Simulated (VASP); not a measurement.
# Vibrations of InP: a test of the settings

How far do the zone-centre frequencies of InP depend on the numerical settings? The starting structure is a measured crystal structure from the Crystallography Open Database.

Method: Kohn-Sham DFT with plane waves and PAW; LDA, in VASP 6.6.1.

## 1. The structure

Symmetry: F-43m, No. 216, cubic system. The conventional cell has a = 5.869 Å, b = 5.869 Å, c = 5.869 Å, α = 90.00°, β = 90.00°, γ = 90.00°. Nearest to In lie 4 P at 2.54 Å. Nearest to P lie 4 In at 2.54 Å. Farther neighbours are not listed.

Structure file:

```xyz
2
Lattice="0.0000 2.9343 2.9343 2.9343 0.0000 2.9343 2.9343 2.9343 0.0000" Properties=species:S:1:pos:R:3 pbc="T T T"
In    0.0000    0.0000    0.0000
P     4.4015    4.4015    4.4015
```

## 2. Reference modes

The cell comes from a relaxation at this level, not shown (49.50 Å³).

INCAR

```
SYSTEM = InP
PREC = Accurate
ENCUT = 450
EDIFF = 1E-08
NELM = 100
ISMEAR = 0
SIGMA = 0.03
LREAL = .FALSE.
ALGO = Normal
GGA = CA
NBANDS = 15
LORBIT = 11
LWAVE = .FALSE.
LCHARG = .FALSE.
KPAR = 2
IBRION = 8
LEPSILON = .TRUE.
ISIF = 2
```

POSCAR

```
InP
1.0
    0.0000000000      2.9142325403      2.9142325403
    2.9142325403      0.0000000000      2.9142325403
    2.9142325403      2.9142325403      0.0000000000
In P
1 1
Direct
    0.0000000000      0.0000000000      0.0000000000
    0.7500000000      0.7500000000      0.7500000000
```

KPOINTS

```
Automatic mesh
0
Gamma
6 6 6
0 0 0
```

The projector-augmented-wave data sets are In_d and P (LDA family, release 64).

Started as:

```
> mpirun -np 2 vasp_std
```

What it wrote:

```text
[banner, memory and clock lines left out]
running    2 mpi-ranks, on    1 nodes
 distrk:  each k-point on    1 cores,    2 groups
 distr:  one band on    1 cores,    1 groups

 POSCAR found type information on POSCAR InP
 POSCAR found :  2 types and       2 ions
 LDA part: xc-table for (Slater(with rela. corr.)+CA(PZ))
 , standard interpolation
 POSCAR, INCAR and KPOINTS ok, starting setup
 FFT: planning ... GRIDC
 FFT: planning ... GRID_SOFT
 FFT: planning ... GRID
 WAVECAR not read
 entering main loop
       N       E                     dE             d eps       ncg     rms          rms(c)
DAV:   1     0.988198688647E+02    0.98820E+02   -0.77139E+03   503   0.121E+03
DAV:   2    -0.341915963023E+01   -0.10224E+03   -0.98373E+02   508   0.283E+02
DAV:   3    -0.993729642215E+01   -0.65181E+01   -0.64884E+01   634   0.750E+01
DAV:   4    -0.101005058926E+02   -0.16321E+00   -0.16317E+00   573   0.129E+01
DAV:   5    -0.101090651098E+02   -0.85592E-02   -0.85591E-02   744   0.254E+00    0.598E+00
DAV:   6    -0.970937644937E+01    0.39969E+00   -0.61552E-01   757   0.137E+01    0.357E+00
DAV:   7    -0.966541780888E+01    0.43959E-01   -0.15568E-01   696   0.335E+00    0.119E+00
DAV:   8    -0.966014902752E+01    0.52688E-02   -0.14245E-02   653   0.147E+00    0.404E-01
DAV:   9    -0.965991087270E+01    0.23815E-03   -0.11518E-03   669   0.411E-01    0.186E-01
DAV:  10    -0.965994236893E+01   -0.31496E-04   -0.15532E-04   754   0.148E-01    0.115E-01
DAV:  11    -0.965994635944E+01   -0.39905E-05   -0.31056E-05   720   0.897E-02    0.741E-02
DAV:  12    -0.965994381494E+01    0.25445E-05   -0.54826E-06   620   0.202E-02    0.128E-02
DAV:  13    -0.965994379283E+01    0.22113E-07   -0.45409E-07   571   0.366E-03    0.106E-02
DAV:  14    -0.965994376915E+01    0.23676E-07   -0.37432E-08   641   0.310E-03    0.328E-03
DAV:  15    -0.965994375640E+01    0.12750E-07   -0.38758E-08   592   0.186E-03    0.750E-04
DAV:  16    -0.965994375657E+01   -0.17053E-09   -0.21604E-09   345   0.296E-04
   1 F= -.96599438E+01 E0= -.96599438E+01  d E =-.926054E-12
 Linear response reoptimize wavefunctions to high precision
DAV:   1    -0.965994375658E+01   -0.11823E-10   -0.28454E-10   359   0.184E-04
 Linear response G [H, r] |phi>, progress :
  Direction:   1
       N       E                     dE             d eps       ncg     rms
RMM:   1    -0.490063395697E+02   -0.49006E+02    0.35181E+02   629   0.133E+02
RMM:   2    -0.654866644824E+02   -0.16480E+02   -0.17053E+01   900   0.328E+01
RMM:   3    -0.658795394768E+02   -0.39287E+00   -0.22175E+00   925   0.116E+01
RMM:   4    -0.658801084307E+02   -0.56895E-03   -0.26774E-01   924   0.468E+00
RMM:   5    -0.659007587334E+02   -0.20650E-01   -0.13086E-01   937   0.205E+00
RMM:   6    -0.659004243011E+02    0.33443E-03   -0.16636E-02   973   0.756E-01
RMM:   7    -0.659005725089E+02   -0.14821E-03   -0.18345E-03   968   0.247E-01
RMM:   8    -0.659005771754E+02   -0.46665E-05   -0.33346E-04  1022   0.115E-01
RMM:   9    -0.659005947996E+02   -0.17624E-04   -0.28276E-04   977   0.399E-02
RMM:  10    -0.659005969475E+02   -0.21479E-05    0.97316E-05  1017   0.159E-02
RMM:  11    -0.659006139909E+02   -0.17043E-04    0.13369E-04   886   0.634E-03
RMM:  12    -0.659006011533E+02    0.12838E-04   -0.30933E-04   806   0.260E-03
RMM:  13    -0.659005982662E+02    0.28871E-05    0.11836E-04   734   0.130E-03
RMM:  14    -0.659005979364E+02    0.32987E-06    0.33399E-05   707   0.579E-04
RMM:  15    -0.659005997970E+02   -0.18606E-05   -0.71008E-06   598   0.362E-04
RMM:  16    -0.659005995446E+02    0.25244E-06   -0.46099E-07   533   0.227E-04
RMM:  17    -0.659005995347E+02    0.98744E-08    0.13822E-06   483   0.169E-04
RMM:  18    -0.659005995254E+02    0.93320E-08   -0.23699E-06   446   0.141E-04
RMM:  19    -0.659005995288E+02   -0.33979E-08    0.88621E-07   416   0.128E-04
RMM:  20    -0.659005995285E+02    0.23205E-09    0.21156E-07   393   0.122E-04
RMM:  21    -0.659005995284E+02    0.11077E-09    0.52127E-07   379   0.122E-04
RMM:  22    -0.659005995297E+02   -0.13313E-08    0.23172E-07   375   0.120E-04
 Linear response G [H, r] |phi>, progress :
  Direction:   2
       N       E                     dE             d eps       ncg     rms
RMM:   1    -0.471046259701E+02   -0.47105E+02    0.33717E+02   623   0.130E+02
RMM:   2    -0.666094831955E+02   -0.19505E+02   -0.17751E+01   894   0.319E+01
RMM:   3    -0.668738528171E+02   -0.26437E+00   -0.20823E+00   913   0.114E+01
RMM:   4    -0.668862232636E+02   -0.12370E-01   -0.41988E-01   921   0.468E+00
RMM:   5    -0.668906826406E+02   -0.44594E-02   -0.10736E-01   936   0.194E+00
RMM:   6    -0.668915201028E+02   -0.83746E-03   -0.13481E-02   967   0.712E-01
RMM:   7    -0.668917030229E+02   -0.18292E-03   -0.10466E-03   964   0.236E-01
RMM:   8    -0.668917805926E+02   -0.77570E-04   -0.33254E-04  1013   0.105E-01
RMM:   9    -0.668917892701E+02   -0.86775E-05    0.32545E-05   980   0.401E-02
RMM:  10    -0.668917909724E+02   -0.17023E-05    0.13291E-04  1003   0.145E-02
RMM:  11    -0.668917916076E+02   -0.63526E-06   -0.41500E-04   891   0.573E-03
RMM:  12    -0.668917915759E+02    0.31748E-07   -0.50086E-05   797   0.220E-03
RMM:  13    -0.668917916696E+02   -0.93724E-07    0.13153E-05   744   0.112E-03
RMM:  14    -0.668917917121E+02   -0.42530E-07   -0.10979E-05   688   0.519E-04
[...]
RMM:   9    -0.377395444693E+01    0.42609E-04    0.62125E-05  2829   0.990E-03    0.205E-03
RMM:  10    -0.377399624381E+01   -0.41797E-04    0.20588E-07  2797   0.283E-03    0.171E-03
RMM:  11    -0.377397787158E+01    0.18372E-04   -0.19264E-06  2885   0.128E-03    0.391E-04
RMM:  12    -0.377397978614E+01   -0.19146E-05    0.14567E-06  2647   0.453E-04    0.512E-04
RMM:  13    -0.377397898195E+01    0.80419E-06   -0.81646E-09  2330   0.202E-04    0.953E-05
RMM:  14    -0.377397751618E+01    0.14658E-05    0.78992E-08  1510   0.816E-05    0.812E-05
RMM:  15    -0.377397793003E+01   -0.41386E-06    0.12250E-07   889   0.524E-05    0.180E-05
RMM:  16    -0.377397771870E+01    0.21133E-06   -0.59808E-09   605   0.434E-05    0.188E-05
RMM:  17    -0.377397841343E+01   -0.69473E-06    0.24116E-08   548   0.424E-05    0.150E-06
 change of polarisation eV/A/(eV/A) component  2 :     1.299     7.301     0.351
 dielectric tensor                  component  2 :     4.750    27.688     1.282
 Linear response to external field, progress :
  Direction:   3
       N       E                     dE             d eps       ncg     rms          rms(c)
RMM:   1    -0.190003776501E+01   -0.19000E+01   -0.10116E+01  1757   0.618E+00
RMM:   2    -0.372530778801E+01   -0.18253E+01   -0.71504E-02  2522   0.187E+00    0.234E+00
RMM:   3    -0.369547073736E+01    0.29837E-01   -0.26571E-02  2613   0.118E+00    0.140E+00
RMM:   4    -0.376182460546E+01   -0.66354E-01   -0.29417E-02  2480   0.128E+00    0.218E-01
RMM:   5    -0.376887555482E+01   -0.70509E-02   -0.42013E-03  2671   0.482E-01    0.130E-01
RMM:   6    -0.377249576794E+01   -0.36202E-02   -0.35319E-04  2640   0.157E-01    0.561E-02
RMM:   7    -0.377378763612E+01   -0.12919E-02   -0.38362E-05  2672   0.705E-02    0.192E-02
RMM:   8    -0.377399579537E+01   -0.20816E-03   -0.50874E-05  2702   0.315E-02    0.120E-02
RMM:   9    -0.377395359439E+01    0.42201E-04   -0.41419E-06  2829   0.993E-03    0.205E-03
RMM:  10    -0.377399624910E+01   -0.42655E-04    0.79444E-06  2794   0.284E-03    0.172E-03
RMM:  11    -0.377397789841E+01    0.18351E-04   -0.14250E-05  2886   0.127E-03    0.364E-04
RMM:  12    -0.377397991457E+01   -0.20162E-05   -0.33614E-07  2640   0.453E-04    0.523E-04
RMM:  13    -0.377397893795E+01    0.97662E-06   -0.59079E-07  2371   0.204E-04    0.536E-05
RMM:  14    -0.377397795404E+01    0.98391E-06   -0.31647E-07  1482   0.804E-05    0.101E-04
RMM:  15    -0.377397761700E+01    0.33704E-06    0.78418E-08   880   0.521E-05    0.271E-05
RMM:  16    -0.377397806142E+01   -0.44442E-06   -0.49051E-10   608   0.428E-05    0.179E-05
RMM:  17    -0.377397797867E+01    0.82751E-07    0.10045E-08   546   0.418E-05    0.252E-06
 change of polarisation eV/A/(eV/A) component  3 :     1.034     0.636     7.301
 dielectric tensor                  component  3 :     3.778     2.326    27.688
 Linear response DOF=           2
 Linear response progress:
  Degree of freedom:   1/  2
       N       E                     dE             d eps       ncg     rms          rms(c)
RMM:   1    -0.234469997365E+00   -0.23447E+00   -0.65112E-02  1862   0.507E+00
RMM:   2    -0.237167612097E+00   -0.26976E-02   -0.15564E-02  2330   0.109E+00    0.934E-02
RMM:   3    -0.237105264239E+00    0.62348E-04   -0.20138E-03  2569   0.340E-01    0.472E-02
RMM:   4    -0.236905312022E+00    0.19995E-03   -0.21689E-04  2609   0.125E-01    0.245E-02
RMM:   5    -0.236872121794E+00    0.33190E-04   -0.59266E-05  2665   0.419E-02    0.839E-03
RMM:   6    -0.236880915514E+00   -0.87937E-05   -0.83370E-05  2742   0.157E-02    0.239E-03
RMM:   7    -0.236893826058E+00   -0.12911E-04   -0.98509E-05  2716   0.481E-03    0.615E-04
RMM:   8    -0.236886881510E+00    0.69445E-05   -0.45290E-05  2759   0.192E-03    0.307E-04
RMM:   9    -0.236882300099E+00    0.45814E-05   -0.11104E-05  2707   0.890E-04    0.656E-05
RMM:  10    -0.236881930224E+00    0.36987E-06   -0.59564E-06  2834   0.387E-04    0.669E-05
RMM:  11    -0.236881600171E+00    0.33005E-06   -0.39497E-06  2900   0.195E-04    0.316E-05
RMM:  12    -0.236881492416E+00    0.10775E-06   -0.12764E-06  2656   0.118E-04    0.302E-05
RMM:  13    -0.236881488032E+00    0.43847E-08   -0.10627E-06  2942   0.652E-05    0.121E-05
RMM:  14    -0.236881392377E+00    0.95655E-07   -0.23099E-07  2897   0.381E-05    0.330E-06
RMM:  15    -0.236881417677E+00   -0.25300E-07   -0.33663E-07  2501   0.245E-05    0.410E-06
RMM:  16    -0.236881400665E+00    0.17012E-07   -0.14168E-07  2511   0.177E-05    0.801E-07
RMM:  17    -0.236881381948E+00    0.18717E-07   -0.10642E-07  2024   0.137E-05    0.173E-06
RMM:  18    -0.236881376829E+00    0.51195E-08   -0.20150E-08  1926   0.115E-05    0.276E-07
 first order change of Fermi-energy   0.34792E-04
 force on displaced ion       1 direction 1 :  -8.269   0.000   0.000
 Born effective charge ion    1 direction 1 :   2.542   0.000   0.000
 Linear response progress:
  Degree of freedom:   2/  2
       N       E                     dE             d eps       ncg     rms          rms(c)
RMM:   1    -0.500978574827E-01   -0.50098E-01    0.36248E-02  2922   0.185E+00
RMM:   2    -0.483183853717E-01    0.17795E-02   -0.32509E-04  2265   0.646E-01    0.153E-01
RMM:   3    -0.488794209486E-01   -0.56104E-03   -0.15525E-03  2544   0.271E-01    0.594E-02
RMM:   4    -0.491268350251E-01   -0.24741E-03   -0.21829E-04  2586   0.104E-01    0.180E-02
RMM:   5    -0.491536629399E-01   -0.26828E-04   -0.23769E-05  2695   0.317E-02    0.112E-02
RMM:   6    -0.491461295293E-01    0.75334E-05   -0.78429E-06  2658   0.110E-02    0.402E-03
RMM:   7    -0.491453307589E-01    0.79877E-06   -0.24258E-07  2663   0.406E-03    0.161E-03
RMM:   8    -0.491479265449E-01   -0.25958E-05    0.76039E-07  2686   0.149E-03    0.456E-04
RMM:   9    -0.491479857075E-01   -0.59163E-07    0.15549E-06  2937   0.500E-04    0.249E-04
RMM:  10    -0.491480795056E-01   -0.93798E-07    0.42649E-07  2710   0.214E-04    0.511E-05
RMM:  11    -0.491481904854E-01   -0.11098E-06   -0.91980E-08  2877   0.823E-05    0.329E-05
RMM:  12    -0.491482159133E-01   -0.25428E-07    0.73035E-08  2784   0.314E-05    0.224E-05
RMM:  13    -0.491482064533E-01    0.94600E-08    0.20846E-09  2726   0.154E-05    0.166E-06
 first order change of Fermi-energy   0.15190E-03
 force on displaced ion       2 direction 1 :  -8.236  -0.000  -0.000
 Born effective charge ion    2 direction 1 :  -3.130   0.000   0.000
 Born effective charges drift removed
 Linear response finished
```

Wall time 5.3 min (2 MPI ranks of AMD EPYC 7R43, shared host); peak memory 0.35 GiB; 11 min of CPU time.

The logs omit lines about the potential files and the build; timing stands in the text.

Parts of OUTCAR (step 2):

```text
ion  position               nearest neighbor table
   1  0.000  0.000  0.000-   2 2.52   2 2.52   2 2.52   2 2.52
   2  0.750  0.750  0.750-   1 2.52   1 2.52   1 2.52   1 2.52

  LATTYP: Found a face centered cubic cell.
 ALAT       =     5.8284650806

 Subroutine GETGRP returns: Found 24 space group operations
 (whereof 24 operations were pure point group operations)

The static configuration has the point symmetry T_d .

 Found     16 irreducible k-points:

   k-points           NKPTS =     16   k-points in BZ     NKDIM =     16   number of bands    NBANDS=     15

   dimension x,y,z NGX =    30 NGY =   30 NGZ =   30
   dimension x,y,z NGXF=    60 NGYF=   60 NGZF=   60

   ENCUT  =  450.0 eV  33.07 Ry    5.75 a.u.   7.13  7.13  7.13*2*pi/ulx,y,z

   NELECT =      18.0000    total number of electrons

 k-points in reciprocal lattice and weights: Automatic mesh
   0.00000000  0.00000000  0.00000000       0.005
   0.16666667  0.00000000  0.00000000       0.037
   0.33333333  0.00000000  0.00000000       0.037
   0.50000000  0.00000000  0.00000000       0.019
   0.16666667  0.16666667  0.00000000       0.028
   0.33333333  0.16666667  0.00000000       0.111
   0.50000000  0.16666667  0.00000000       0.111
  -0.33333333  0.16666667  0.00000000       0.111
  -0.16666667  0.16666667  0.00000000       0.056
[...]
-0.33333333  0.33333333  0.16666667       0.111
  -0.33333333  0.50000000  0.16666667       0.056

 average (electrostatic) potential at core
       1 -95.0725       2 -83.8254

  Total       -0.0003620     -0.0003620     -0.0003620      0.0000000      0.0000000     -0.0000000
  in kB       -0.0117177     -0.0117177     -0.0117177      0.0000000      0.0000000     -0.0000000
  external PRESSURE =      -0.0117177 kB  Pullay stress =       0.0000000 kB

  energy-cutoff  :      450.00
  volume of cell :       49.50
      direct lattice vectors                 reciprocal lattice vectors
     0.000000000  2.914232540  2.914232540    -0.171571758  0.171571758  0.171571758
     2.914232540  0.000000000  2.914232540     0.171571758 -0.171571758  0.171571758
     2.914232540  2.914232540  0.000000000     0.171571758  0.171571758 -0.171571758

 POSITION                                       TOTAL-FORCE (eV/Angst)
 -----------------------------------------------------------------------------------
      0.00000      0.00000      0.00000        -0.000000     -0.000000      0.000000
      4.37135      4.37135      4.37135         0.000000      0.000000     -0.000000
 -----------------------------------------------------------------------------------
    total drift:                                0.000000      0.000000      0.000000

 MACROSCOPIC STATIC DIELECTRIC TENSOR (including local field effects in DFT)
 ------------------------------------------------------
          27.688222     0.000000    -0.000000
           0.000000    27.688222     0.000000
           0.000000     0.000000    27.688222
 ------------------------------------------------------

 PIEZOELECTRIC TENSOR (including local field effects)  for field in x, y, z        (C/m^2)
          XX          YY          ZZ          XY          YZ          ZX
  --------------------------------------------------------------------------------
  x     0.00000     0.00000    -0.00000     0.00000     1.01170    -0.00000
  y    -0.00000    -0.00000     0.00000    -0.00000     0.00000     1.01170
  z     0.00000     0.00000    -0.00000     1.01170     0.00000     0.00000

 BORN EFFECTIVE CHARGES (including local field effects) (in |e|, cummulative output)
 ---------------------------------------------------------------------------------
 ion    1
    1     2.83933     0.00000    -0.00000
    2     0.00000     2.83933     0.00000
    3    -0.00000     0.00000     2.83933
 ion    2
    1    -2.83933    -0.00000     0.00000
    2     0.00000    -2.83933    -0.00000
    3     0.00000    -0.00000    -2.83933

 Eigenvectors and eigenvalues of the dynamical matrix
 ----------------------------------------------------

   1 f  =    9.087616 THz    57.099177 2PiTHz  303.130248 cm-1    37.583344 meV
             X         Y         Z           dx          dy          dz
      0.000000  0.000000  0.000000     0.326439    0.326439   -0.000000
      4.371349  4.371349  4.371349    -0.627246   -0.627246   -0.000000

   2 f  =    9.087616 THz    57.099177 2PiTHz  303.130248 cm-1    37.583344 meV
             X         Y         Z           dx          dy          dz
      0.000000  0.000000  0.000000     0.326439   -0.326439    0.000000
      4.371349  4.371349  4.371349    -0.627246    0.627246    0.000000

   3 f  =    9.087616 THz    57.099177 2PiTHz  303.130248 cm-1    37.583344 meV
             X         Y         Z           dx          dy          dz
      0.000000  0.000000  0.000000     0.000000    0.000000   -0.461654
      4.371349  4.371349  4.371349     0.000000   -0.000000    0.887060

   4 f/i=    0.007486 THz     0.047034 2PiTHz    0.249696 cm-1     0.030958 meV
             X         Y         Z           dx          dy          dz
      0.000000  0.000000  0.000000    -0.878356   -0.123622   -0.009172
      4.371349  4.371349  4.371349    -0.457124   -0.064337   -0.004773

   5 f/i=    0.007486 THz     0.047034 2PiTHz    0.249696 cm-1     0.030958 meV
             X         Y         Z           dx          dy          dz
      0.000000  0.000000  0.000000     0.121460   -0.845152   -0.240502
      4.371349  4.371349  4.371349     0.063212   -0.439844   -0.125165

   6 f/i=    0.007486 THz     0.047034 2PiTHz    0.249696 cm-1     0.030958 meV
             X         Y         Z           dx          dy          dz
      0.000000  0.000000  0.000000     0.024778   -0.239398    0.853786
      4.371349  4.371349  4.371349     0.012895   -0.124591    0.444337

 MACROSCOPIC STATIC DIELECTRIC TENSOR IONIC CONTRIBUTION
 ------------------------------------------------------
           3.571227     0.000000    -0.000000
           0.000000     3.571227     0.000000
          -0.000000     0.000000     3.571227
 ------------------------------------------------------

 ELASTIC MODULI CONTR FROM IONIC RELAXATION (kBar)
 Direction    XX          YY          ZZ          XY          YZ          ZX
 --------------------------------------------------------------------------------
 XX          -0.0000      0.0000      0.0000     -0.0000      0.0000     -0.0000
 YY           0.0000     -0.0000      0.0000     -0.0000     -0.0000      0.0000
 ZZ           0.0000      0.0000     -0.0000      0.0000     -0.0000     -0.0000
 XY          -0.0000     -0.0000      0.0000   -246.0630      0.0000      0.0000
 YZ           0.0000     -0.0000     -0.0000      0.0000   -246.0630      0.0000
 ZX          -0.0000      0.0000     -0.0000      0.0000      0.0000   -246.0630
 --------------------------------------------------------------------------------

 PIEZOELECTRIC TENSOR IONIC CONTR  for field in x, y, z        (C/m^2)
          XX          YY          ZZ          XY          YZ          ZX
  --------------------------------------------------------------------------------
  x     0.00000    -0.00000    -0.00000     0.00000    -0.88207    -0.00000
  y    -0.00000     0.00000    -0.00000    -0.00000     0.00000    -0.88207
  z    -0.00000    -0.00000     0.00000    -0.88207     0.00000    -0.00000
```

Energies printed during the response cycles are not total energies of the cell.

Reference: the zone-centre mode is T2 303.1 cm⁻¹.

## A fault in the set-up: too coarse a k mesh for the dielectric tensor

The dielectric tensor of the phonon run in step 2 comes from a 6×6×6 mesh. It converges far more slowly with the k mesh than the energy does, because the transitions with the least energy weigh most and often lie in a small part of the zone. VASP doesn't warn of that, so only denser meshes can show it.

The rerun has a denser mesh (without the modes, to save time). Changes to INCAR:

```diff
-KPAR = 2
-IBRION = 8
```

KPOINTS:

```
Automatic mesh
0
Gamma
36 36 36
0 0 0
```

VASP rounds the bands to 16 for these ranks. Before and after:

| run | k mesh | ε∞ xx | Born charge xx of the first In (e) | Born charge xx of the first P (e) | wall time |
| --- | --- | --- | --- | --- | --- |
| first run | 6×6×6 | 27.688 | 2.839 | -2.839 | 5.3 min |
| the same again | 6×6×6 | 27.688 | 2.839 | -2.839 | 25 s (on 32 ranks) |
| test | 9×9×9 | 15.703 | 2.548 | -2.548 | 25 s (on 32 ranks) |
| test | 12×12×12 | 12.989 | 2.494 | -2.494 | 58 s (on 32 ranks) |
| test | 18×18×18 | 11.778 | 2.475 | -2.475 | 2.5 min (on 32 ranks) |
| test | 24×24×24 | 11.554 | 2.473 | -2.473 | 5.2 min (on 32 ranks) |
| rerun | 36×36×36 | 11.478 | 2.472 | -2.472 | 34 min |

The last two rows agree within 0.076 in ε∞ and 0.001 e, so these results are converged in this setting to about that. The first run was on 2 MPI ranks of AMD EPYC 7R43 (Zen 3), shared host. The new runs used another build of VASP 6.6.1, and the rerun was on 8 MPI ranks of AMD EPYC (Zen 3) in a virtual machine, shared host.

ε∞ xx goes from 27.688 to 11.478 (-58.5 %), the Born charge xx of the first In goes from 2.839 to 2.472 e (-12.9 %) and the Born charge xx of the first P goes from -2.839 to -2.472 e (-12.9 %). These values supersede the first ones. Other numbers and conclusions above still rest on the first settings, and may be off too.

(Part 1 of 2 ends here.)

[Lines on the potential files, build, host, timing and source positions are cut from VASP's logs without a mark.]

[Logs are printed without paths, hosts, clocks, repeated set-up lines and the standing remarks that a program may print on its own settings, such as how far it seeks lower states.]

[Hosts, paths, dates, database ids (printed as entryN), source tags and the programs' standing remarks are cut or masked in the printed files.]
